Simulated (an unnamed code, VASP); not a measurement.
# Cross-check of SiO2 between VASP and the unnamed code

One calculation is typed for both programs; each brings its own data sets. How far apart do they land? The cell is taken from a series of runs on this material, whose earlier steps may have relaxed, scaled, displaced or heated it; both programs get it as it stands.

Calculated with the unnamed code; plane waves, with VASP 6.6.1 beside it; LDA.

## Step 1: Starting point

The cell holds 3 atoms: 1 Si and 2 O. Its edges and angles: a = 2.583 Å, b = 2.661 Å, c = 28.700 Å, α = 90.0°, β = 90.0°, γ = 119.0°. Vacuum lies along c.

Structure file:

```
Si O
1.0
     2.58267    0.00000    0.00000
    -1.29133    2.32612    0.00000
     0.00000    0.00000   28.70000
Si O
1 2
Direct
  0.33030 0.66059 0.34843
  0.66819 0.33637 0.38579
  0.66819 0.33637 0.31108
```

## Step 2: VASP: zone-centre phonons, LDA, pair 1

Second derivatives magnify differences that forces hide, and they need a tight electronic threshold.

Lines of VASP's logs that name or quote its potential files are left out.

File INCAR:

```
SYSTEM = SiO2
PREC = Accurate
ENCUT = 600
EDIFF = 1E-08
NELM = 120
ISMEAR = 0
SIGMA = 0.01
LREAL = .FALSE.
ALGO = Normal
GGA = PW92
NBANDS = 14
LORBIT = 11
LWAVE = .FALSE.
LCHARG = .FALSE.
ISIF = 2
LDIPOL = .TRUE.
IDIPOL = 3
DIPOL = 0.5 0.5 0.348
LVHAR = .TRUE.
IBRION = 8
LASPH = .TRUE.
GGA_COMPAT = .FALSE.
EFERMI = MIDGAP
NELMDL = -8
KPAR = 2
```

File POSCAR:

```
SiO2
1.0
    2.5826657152      0.0000000000      0.0000000000
   -1.2913328576      2.3261202837      0.0000000000
    0.0000000000      0.0000000000     28.7000000000
Si O
1 2
Direct
    0.3302963899      0.6605927798      0.3484320557
    0.6681851384      0.3363702767      0.3857851059
    0.6681851384      0.3363702767      0.3110790055
```

File KPOINTS:

```
Automatic mesh
0
Gamma
12 12 1
0 0 0
```

The projector-augmented-wave data sets are Si and O (LDA family, release 64).

Launch:

```sh
mpirun -np 2 vasp_std
```

Numbers of over 12 decimals in the logs are rounded to 6 here.

The log of the run:

```text
[banner, memory and clock lines left out]
running    2 mpi-ranks, on    1 nodes
 distrk:  each k-point on    1 cores,    2 groups
 distr:  one band on    1 cores,    1 groups

 POSCAR found type information on POSCAR SiO
 POSCAR found :  2 types and       3 ions
|                                                                             |
|               ----> ADVICE to this user running VASP <----                  |
|                                                                             |
|     You enforced a specific xc type in the INCAR file but a different       |
|     [... a line on the potential file left out ...]
|     I HOPE YOU KNOW WHAT YOU ARE DOING!                                     |
|                                                                             |

 LDA part: xc-table for (Slater(with rela. corr.)+PW92), standard interpolation
 POSCAR, INCAR and KPOINTS ok, starting setup
 FFT: planning ... GRIDC
 FFT: planning ... GRID_SOFT
 FFT: planning ... GRID
 WAVECAR not read
 entering main loop
       N       E                     dE             d eps       ncg     rms          rms(c)
DAV:   1     0.167171685198E+03    0.16717E+03   -0.63785E+03  1220   0.942E+02
DAV:   2    -0.782079141380E+01   -0.17499E+03   -0.15466E+03  2138   0.205E+02
DAV:   3    -0.248882886975E+02   -0.17067E+02   -0.16941E+02  1534   0.893E+01
DAV:   4    -0.251835676859E+02   -0.29528E+00   -0.29433E+00  1642   0.133E+01
DAV:   5    -0.251896385724E+02   -0.60709E-02   -0.60670E-02  1528   0.182E+00
DAV:   6    -0.251898114841E+02   -0.17291E-03   -0.17283E-03  1596   0.299E-01
DAV:   7    -0.251898174798E+02   -0.59957E-05   -0.59956E-05  1576   0.514E-02
DAV:   8    -0.251898177207E+02   -0.24090E-06   -0.24082E-06  1638   0.971E-03    0.110E+01
DAV:   9    -0.229166987048E+02    0.22731E+01   -0.70369E+00  1504   0.215E+01    0.509E+00
DAV:  10    -0.228866600347E+02    0.30039E-01   -0.36235E-01  1606   0.479E+00    0.206E+00
DAV:  11    -0.228615341852E+02    0.25126E-01   -0.24728E-02  1600   0.150E+00    0.695E-01
DAV:  12    -0.228576855530E+02    0.38486E-02   -0.40425E-03  1600   0.614E-01    0.117E-01
DAV:  13    -0.228577584809E+02   -0.72928E-04   -0.28925E-04  1408   0.132E-01    0.524E-02
DAV:  14    -0.228577896594E+02   -0.31179E-04   -0.15576E-05  1778   0.339E-02    0.184E-02
[...]
DAV:  20    -0.228579270129E+02   -0.53822E-05   -0.10517E-07  1540   0.114E-03    0.216E-04
DAV:  21    -0.228579289582E+02   -0.19453E-05   -0.45264E-08  1546   0.698E-04    0.103E-04
DAV:  22    -0.228579296850E+02   -0.72678E-06   -0.87552E-09  1358   0.395E-04    0.757E-05
DAV:  23    -0.228579298621E+02   -0.17714E-06   -0.71991E-10  1298   0.132E-04    0.290E-05
DAV:  24    -0.228579301187E+02   -0.25662E-06   -0.41491E-09  1254   0.208E-04    0.160E-05
DAV:  25    -0.228579301443E+02   -0.25543E-07   -0.14789E-10  1292   0.700E-05    0.232E-05
DAV:  26    -0.228579301581E+02   -0.13817E-07   -0.95071E-12  1214   0.460E-05    0.264E-06
DAV:  27    -0.228579301658E+02   -0.76858E-08    0.26437E-11  1130   0.305E-05
   1 F= -.22857930E+02 E0= -.22857930E+02  d E =0.000000E+00
 Linear response reoptimize wavefunctions to high precision
DAV:   1    -0.228579301700E+02   -0.42339E-08    0.45533E-11  1124   0.278E-05
DAV:   2    -0.228579301700E+02    0.26375E-10    0.47134E-11  1184   0.546E-06
 Linear response DOF=           6
 Linear response progress:
  Degree of freedom:   1/  6
       N       E                     dE             d eps       ncg     rms          rms(c)
RMM:   1    -0.124257271512E-01   -0.12426E-01    0.12306E-02  4632   0.102E+00
RMM:   2    -0.118667314328E-01    0.55900E-03   -0.58182E-04  3479   0.190E-01    0.137E-01
RMM:   3    -0.118197393778E-01    0.46992E-04   -0.47167E-05  3331   0.504E-02    0.815E-02
RMM:   4    -0.118597291918E-01   -0.39990E-04   -0.59100E-05  3580   0.546E-02    0.482E-03
RMM:   5    -0.118420211848E-01    0.17708E-04   -0.18483E-06  3606   0.100E-02    0.140E-03
RMM:   6    -0.118402401386E-01    0.17810E-05   -0.42076E-08  3739   0.160E-03    0.429E-04
RMM:   7    -0.118389047542E-01    0.13354E-05   -0.84234E-09  3861   0.656E-04    0.658E-05
RMM:   8    -0.118389006834E-01    0.40708E-08   -0.67171E-09  3946   0.101E-04    0.324E-05
 first order change of Fermi-energy   0.13700E-04
 force on displaced ion       1 direction 1 : -11.949  -0.003   0.000
 Linear response progress:
  Degree of freedom:   2/  6
       N       E                     dE             d eps       ncg     rms          rms(c)
RMM:   1    -0.128440802214E-01   -0.12844E-01    0.55056E-03  2731   0.100E+00
RMM:   2    -0.119219580282E-01    0.92212E-03   -0.63320E-04  2040   0.196E-01    0.124E-01
RMM:   3    -0.118841205980E-01    0.37837E-04   -0.51866E-05  1962   0.519E-02    0.735E-02
RMM:   4    -0.119141211952E-01   -0.30001E-04   -0.39943E-05  2201   0.435E-02    0.543E-03
RMM:   5    -0.119083895584E-01    0.57316E-05   -0.54979E-07  2254   0.545E-03    0.219E-03
RMM:   6    -0.118986220490E-01    0.97675E-05   -0.20494E-07  2236   0.353E-03    0.418E-04
RMM:   7    -0.118977158131E-01    0.90624E-06    0.24496E-09  2303   0.643E-04    0.114E-04
RMM:   8    -0.118975977594E-01    0.11805E-06    0.49728E-10  2300   0.131E-04    0.386E-05
RMM:   9    -0.118977374525E-01   -0.13969E-06   -0.95872E-10  2284   0.702E-05    0.143E-05
[...]
RMM:  15    -0.402488179297E-01    0.27919E-05   -0.65991E-07  2365   0.288E-04    0.319E-05
RMM:  16    -0.402470692074E-01    0.17487E-05   -0.12078E-06  2332   0.204E-04    0.117E-05
RMM:  17    -0.402465358874E-01    0.53332E-06   -0.10666E-06  2341   0.972E-05    0.423E-06
RMM:  18    -0.402462842636E-01    0.25162E-06   -0.85894E-07  2336   0.654E-05    0.391E-06
RMM:  19    -0.402462344238E-01    0.49840E-07   -0.79841E-07  2290   0.195E-05    0.939E-07
RMM:  20    -0.402460990176E-01    0.13541E-06    0.43748E-07  2159   0.107E-05    0.433E-07
RMM:  21    -0.402461091944E-01   -0.10177E-07    0.43528E-08  2033   0.756E-06    0.129E-07
RMM:  22    -0.402461094321E-01   -0.23771E-09   -0.11001E-07  1933   0.730E-06    0.687E-08
 first order change of Fermi-energy   0.44856E-01
 force on displaced ion       1 direction 3 :  -0.000  -0.000 -34.189
 Linear response progress:
  Degree of freedom:   4/  6
       N       E                     dE             d eps       ncg     rms          rms(c)
RMM:   1    -0.345809240397E+00   -0.34581E+00    0.28130E-01  4215   0.433E+00
RMM:   2    -0.340280734395E+00    0.55285E-02   -0.10577E-02  3473   0.657E-01    0.216E-01
RMM:   3    -0.341566658192E+00   -0.12859E-02   -0.64944E-04  3099   0.182E-01    0.120E-01
RMM:   4    -0.343545007089E+00   -0.19783E-02   -0.45938E-04  3192   0.153E-01    0.190E-02
RMM:   5    -0.343451096883E+00    0.93910E-04   -0.22384E-05  3627   0.322E-02    0.335E-03
RMM:   6    -0.343416836268E+00    0.34261E-04   -0.59114E-07  3870   0.651E-03    0.936E-04
RMM:   7    -0.343430364904E+00   -0.13529E-04   -0.61733E-08  3905   0.154E-03    0.191E-04
RMM:   8    -0.343429727087E+00    0.63782E-06    0.73973E-09  4048   0.288E-04    0.652E-05
RMM:   9    -0.343430020672E+00   -0.29359E-06    0.29066E-08  4072   0.865E-05    0.202E-05
RMM:  10    -0.343430048860E+00   -0.28188E-07    0.49645E-08  4110   0.420E-05    0.488E-06
RMM:  11    -0.343430060233E+00   -0.11373E-07   -0.80738E-08  4086   0.309E-05    0.202E-06
RMM:  12    -0.343430068576E+00   -0.83430E-08   -0.12560E-07  3822   0.289E-05    0.411E-07
RMM:  13    -0.343430063583E+00    0.49934E-08   -0.14816E-07  3572   0.285E-05    0.184E-07
RMM:  14    -0.343430064150E+00   -0.56694E-09   -0.11988E-07  3497   0.284E-05    0.101E-07
RMM:  15    -0.343430064795E+00   -0.64500E-09   -0.24674E-08  3455   0.281E-05    0.113E-07
 first order change of Fermi-energy  -0.11352E-03
 force on displaced ion       2 direction 1 :  -1.057  -0.002   0.002
 Linear response progress:
  Degree of freedom:   5/  6
       N       E                     dE             d eps       ncg     rms          rms(c)
RMM:   1    -0.346514358338E+00   -0.34651E+00    0.27905E-01  2476   0.432E+00
RMM:   2    -0.341014451358E+00    0.54999E-02   -0.98135E-03  2012   0.656E-01    0.222E-01
RMM:   3    -0.342246691486E+00   -0.12322E-02   -0.65564E-04  1793   0.187E-01    0.121E-01
RMM:   4    -0.344159175802E+00   -0.19125E-02   -0.47341E-04  1911   0.154E-01    0.205E-02
RMM:   5    -0.344138331645E+00    0.20844E-04   -0.22801E-05  2302   0.322E-02    0.905E-03
RMM:   6    -0.344055598769E+00    0.82733E-04   -0.35481E-06  2195   0.115E-02    0.147E-03
RMM:   7    -0.344066870482E+00   -0.11272E-04    0.20780E-07  2328   0.200E-03    0.515E-04
RMM:   8    -0.344069420611E+00   -0.25501E-05    0.96451E-08  2327   0.521E-04    0.958E-05
RMM:   9    -0.344068343025E+00    0.10776E-05    0.93232E-08  2352   0.156E-04    0.382E-05
RMM:  10    -0.344068729834E+00   -0.38681E-06    0.11534E-07  2328   0.801E-05    0.943E-06
RMM:  11    -0.344068763127E+00   -0.33293E-07    0.11414E-07  2353   0.393E-05    0.579E-06
RMM:  12    -0.344068734100E+00    0.29027E-07    0.11187E-07  2320   0.835E-05    0.349E-06
RMM:  13    -0.344068735031E+00   -0.93067E-09    0.12074E-07  2342   0.348E-05    0.198E-06
RMM:  14    -0.344068721560E+00    0.13470E-07    0.12549E-07  2251   0.306E-05    0.913E-07
RMM:  15    -0.344068725811E+00   -0.42507E-08    0.11178E-07  2236   0.258E-05    0.608E-07
RMM:  16    -0.344068720119E+00    0.56924E-08    0.91712E-08  2217   0.266E-05    0.335E-07
 first order change of Fermi-energy  -0.21102E+00
 force on displaced ion       2 direction 2 :  -0.000   1.268   1.063
 Linear response progress:
  Degree of freedom:   6/  6
       N       E                     dE             d eps       ncg     rms          rms(c)
RMM:   1    -0.408696222923E+00   -0.40870E+00    0.57833E-01  2967   0.474E+00
RMM:   2    -0.399335444006E+00    0.93608E-02   -0.21542E-02  2187   0.109E+00    0.343E-01
RMM:   3    -0.398983407734E+00    0.35204E-03   -0.87513E-03  2161   0.580E-01    0.154E-01
[... 3 lines left out ...]
RMM:   7    -0.399869639337E+00   -0.23359E-04   -0.44823E-06  2243   0.117E-02    0.200E-03
RMM:   8    -0.399944964853E+00   -0.75326E-04   -0.20402E-06  2238   0.647E-03    0.113E-03
RMM:  10    -0.400022904093E+00   -0.19299E-04   -0.60515E-07  2330   0.216E-03    0.205E-04
RMM:  11    -0.400027646822E+00   -0.47427E-05   -0.20950E-07  2357   0.101E-03    0.143E-04
RMM:  12    -0.400027837945E+00   -0.19112E-06   -0.14915E-07  2374   0.665E-04    0.566E-05
RMM:  13    -0.400025819306E+00    0.20186E-05   -0.13268E-07  2376   0.359E-04    0.315E-05
RMM:  14    -0.400024784710E+00    0.10346E-05   -0.16359E-07  2375   0.184E-04    0.200E-05
RMM:  15    -0.400022898419E+00    0.18863E-05   -0.44966E-07  2359   0.196E-04    0.865E-06
RMM:  16    -0.400022403501E+00    0.49492E-06   -0.40361E-07  2357   0.104E-04    0.456E-06
RMM:  17    -0.400022021533E+00    0.38197E-06   -0.38384E-07  2344   0.993E-05    0.186E-06
RMM:  18    -0.400021968114E+00    0.53420E-07   -0.86571E-08  2248   0.466E-05    0.824E-07
RMM:  19    -0.400021987651E+00   -0.19537E-07   -0.16354E-07  2224   0.337E-05    0.452E-07
RMM:  20    -0.400022047640E+00   -0.59990E-07   -0.10159E-07  2192   0.341E-05    0.399E-07
RMM:  21    -0.400022074952E+00   -0.27312E-07   -0.14774E-07  2231   0.320E-05    0.321E-07
RMM:  22    -0.400022134240E+00   -0.59288E-07   -0.12877E-07  2231   0.323E-05    0.170E-07
RMM:  23    -0.400022148238E+00   -0.13998E-07   -0.11580E-07  2119   0.315E-05    0.809E-08
 first order change of Fermi-energy  -0.17423E+01
 force on displaced ion       2 direction 3 :   0.000   1.211 -37.905
 Linear response finished
```

From OUTCAR (step 2):

```text
ion  position               nearest neighbor table
   1  0.330  0.661  0.348-   2 1.84   3 1.84   2 1.84   3 1.84   2 1.90   3 1.90
   2  0.668  0.336  0.386-   1 1.84   1 1.84   1 1.90
   3  0.668  0.336  0.311-   1 1.84   1 1.84   1 1.90

  LATTYP: Found a base centered orthorhombic cell.
 ALAT       =     2.5826657152
 B/A-ratio  =     1.8013328399
 C/A-ratio  =    11.1125492669

 Subroutine GETGRP returns: Found  4 space group operations
 (whereof  2 operations were pure point group operations)

The static configuration has the point symmetry C_1h.
 The point group associated with its full space group is C_2v.

 Found     43 irreducible k-points:

   k-points           NKPTS =     43   k-points in BZ     NKDIM =     43   number of bands    NBANDS=     14

   dimension x,y,z NGX =    24 NGY =   24 NGZ =  240
   dimension x,y,z NGXF=    48 NGYF=   48 NGZF=  480

   ENCUT  =  600.0 eV  44.10 Ry    6.64 a.u.   5.16  5.31 57.32*2*pi/ulx,y,z

   NELECT =      16.0000    total number of electrons

 k-points in reciprocal lattice and weights: Automatic mesh
   0.00000000  0.00000000  0.00000000       0.007
   0.08333333 -0.00000000  0.00000000       0.028
   0.16666667  0.00000000  0.00000000       0.028
   0.25000000 -0.00000000  0.00000000       0.028
   0.33333333  0.00000000  0.00000000       0.028
   0.41666667 -0.00000000  0.00000000       0.028
   0.50000000 -0.00000000  0.00000000       0.014
   0.00000000  0.08333333  0.00000000       0.014
   0.08333333  0.08333333  0.00000000       0.028
[...]
0.16666667  0.41666667  0.00000000       0.014
   0.00000000  0.50000000  0.00000000       0.007

 dipolmoment           0.000000      0.000000      0.000000 electrons x Angstroem

 average (electrostatic) potential at core
       1 -97.9683       2 -82.1162       3 -82.1162

  Total       -0.6357873     -3.6175724      0.0270527      0.0000000      0.0000000      0.0000000
  in kB       -5.9079953    -33.6159630      0.2513851      0.0000000      0.0000000      0.0000000
  external PRESSURE =     -13.0908577 kB  Pullay stress =       0.0000000 kB

  energy-cutoff  :      600.00
  volume of cell :      172.42
      direct lattice vectors                 reciprocal lattice vectors
     2.582665715  0.000000000  0.000000000     0.387196839  0.214950191  0.000000000
    -1.291332858  2.326120284  0.000000000     0.000000000  0.429900383  0.000000000
     0.000000000  0.000000000 28.700000000     0.000000000  0.000000000  0.034843206

 POSITION                                       TOTAL-FORCE (eV/Angst)
 -----------------------------------------------------------------------------------
      0.00000      1.53662     10.00000        -0.000000      0.024251      0.000000
      1.29133      0.78244     11.07203         0.000000     -0.012125      0.055683
      1.29133      0.78244      8.92797         0.000000     -0.012125     -0.055683
 -----------------------------------------------------------------------------------
    total drift:                               -0.000001      0.000023      0.000107

 Eigenvectors and eigenvalues of the dynamical matrix
 ----------------------------------------------------

   1 f  =   28.509791 THz   179.132302 2PiTHz  950.984274 cm-1   117.906970 meV
             X         Y         Z           dx          dy          dz
      0.000000  1.536618 10.000000    -0.000000   -0.000000   -0.617071
      1.291333  0.782438 11.072033     0.000000   -0.019497    0.556086
      1.291333  0.782438  8.927967     0.000000    0.019497    0.556086

   2 f  =   25.761531 THz   161.864475 2PiTHz  859.312186 cm-1   106.541084 meV
             X         Y         Z           dx          dy          dz
      0.000000  1.536618 10.000000    -0.000000    0.031671   -0.000000
      1.291333  0.782438 11.072033     0.000000   -0.021112    0.706437
      1.291333  0.782438  8.927967     0.000000   -0.021112   -0.706437

   3 f  =   13.976981 THz    87.819959 2PiTHz  466.221886 cm-1    57.804121 meV
             X         Y         Z           dx          dy          dz
      0.000000  1.536618 10.000000    -0.729569   -0.000000    0.000000
      1.291333  0.782438 11.072033     0.483595    0.000000   -0.000000
      1.291333  0.782438  8.927967     0.483595    0.000000    0.000000

   4 f  =   11.377636 THz    71.487792 2PiTHz  379.517070 cm-1    47.054099 meV
             X         Y         Z           dx          dy          dz
      0.000000  1.536618 10.000000    -0.000000    0.729173   -0.000000
      1.291333  0.782438 11.072033     0.000000   -0.482914   -0.030777
      1.291333  0.782438  8.927967    -0.000000   -0.482914    0.030777

   5 f/i=    0.003785 THz     0.023781 2PiTHz    0.126247 cm-1     0.015653 meV
             X         Y         Z           dx          dy          dz
      0.000000  1.536618 10.000000     0.000000    0.683596    0.000000
      1.291333  0.782438 11.072033     0.000000    0.516090    0.000100
      1.291333  0.782438  8.927967     0.000000    0.516090   -0.000100

   6 f/i=    0.004309 THz     0.027075 2PiTHz    0.143737 cm-1     0.017821 meV
             X         Y         Z           dx          dy          dz
      0.000000  1.536618 10.000000     0.683907   -0.000000    0.000000
      1.291333  0.782438 11.072033     0.515883   -0.000000   -0.000000
      1.291333  0.782438  8.927967     0.515883   -0.000000    0.000000

   7 f/i=    4.383184 THz    27.540354 2PiTHz  146.207265 cm-1    18.127382 meV
             X         Y         Z           dx          dy          dz
      0.000000  1.536618 10.000000    -0.000000   -0.000000    0.786222
      1.291333  0.782438 11.072033    -0.000000    0.014210    0.436721
      1.291333  0.782438  8.927967    -0.000000   -0.014210    0.436721

   8 f/i=    7.687365 THz    48.301141 2PiTHz  256.422907 cm-1    31.792374 meV
             X         Y         Z           dx          dy          dz
      0.000000  1.536618 10.000000     0.000000   -0.000000    0.000000
      1.291333  0.782438 11.072033     0.707107    0.000000    0.000000
      1.291333  0.782438  8.927967    -0.707107   -0.000000    0.000000

   9 f/i=   10.022357 THz    62.972328 2PiTHz  334.309855 cm-1    41.449121 meV
             X         Y         Z           dx          dy          dz
      0.000000  1.536618 10.000000     0.000000    0.000000   -0.032833
      1.291333  0.782438 11.072033    -0.000000    0.706695    0.006560
      1.291333  0.782438  8.927967     0.000000   -0.706695    0.006560

 ELASTIC MODULI CONTR FROM IONIC RELAXATION (kBar)
 Direction    XX          YY          ZZ          XY          YZ          ZX
 --------------------------------------------------------------------------------
 XX          -9.3742     26.8517      4.9992      0.0000      0.0000     -0.0000
 YY          26.8517    -81.3163     49.3726     -0.0000     -0.0000      0.0000
 ZZ           4.9992     49.3726   -924.3137      0.0000     -0.0000     -0.0000
 XY           0.0000     -0.0000      0.0000     -4.4486      0.0000      0.0000
 YZ           0.0000     -0.0000     -0.0000      0.0000     -0.8427      0.0000
 ZX          -0.0000      0.0000     -0.0000      0.0000      0.0000      0.0000
 --------------------------------------------------------------------------------

 vacuum level on the upper side and lower side of the slab         2.282         2.282
```

The gap is read on the k-mesh alone, so it is an upper bound where the band edges lie off the mesh. Energies printed during the response cycles are not total energies of the cell.

## Rerun: the dipole correction in a response run

The input of VASP's phonon run in step 2 combines linear response (IBRION = 8) with the dipole correction (LDIPOL). VASP doesn't warn of that, but in this version the combination can spoil the modes that move atoms along the normal. The modes show it: a free slab can be moved in any direction at no cost, so three of them must be zero, yet only two lie within 10 cm⁻¹ of zero.

The rerun leaves the dipole correction out. Changes to INCAR:

```diff
-LDIPOL = .TRUE.
-IDIPOL = 3
-DIPOL = 0.5 0.5 0.348
-LVHAR = .TRUE.
-KPAR = 2
+KPAR = 4
```

KPAR shares the k points among the ranks. Before and after:

| run | LDIPOL |
| --- | --- |
| first run | on |
| rerun | off |
| finite displacements | on |

The modes in cm⁻¹, with imaginary ones negative and each column sorted, so that a row need not be the same vibration throughout:

| no. | first run | rerun | finite displacements |
| --- | --- | --- | --- |
| 1 | -334.3 | -334.4 | -334.8 |
| 2 | -256.4 | -256.4 | -258.2 |
| 3 | -146.2 | -0.1 | -0.2 |
| 4 | -0.1 | -0.1 | 0.0 |
| 5 | -0.1 | 0.1 | 0.0 |
| 6 | 379.5 | 379.5 | 379.6 |
| 7 | 466.2 | 466.2 | 466.3 |
| 8 | 859.3 | 858.3 | 858.4 |
| 9 | 951.0 | 867.2 | 872.5 |

Finite displacements (IBRION = 6) are an independent check, and do work with the dipole correction. Row by row, the rerun and that check differ by at most 5.4 cm⁻¹. Differences are taken before rounding. The first run was on 2 MPI ranks of Intel Xeon Platinum 8559C (Emerald Rapids), shared host. The new runs used another build of VASP 6.6.1, on 4 MPI ranks of AMD EPYC (Zen 4) in a virtual machine, shared host.

Row by row, the first run and the rerun differ most at no. 3 (-146.2 against -0.1 cm⁻¹) and no. 9 (951.0 against 867.2 cm⁻¹). The new values replace the first ones. The other numbers above are still those of the first settings.

(Continued in part 2 of 2.)

[Lines on the potential files, build, host, timing and source positions are cut from VASP's logs without a mark.]

[Logs are printed without paths, hosts, clocks, repeated set-up lines and the standing remarks that a program may print on its own settings, such as how far it seeks lower states.]

[Hosts, paths, dates, database ids (printed as entryN), source tags and the programs' standing remarks are cut or masked in the printed files.]

[VASP runs that did not converge can be left out without a line of their own.]
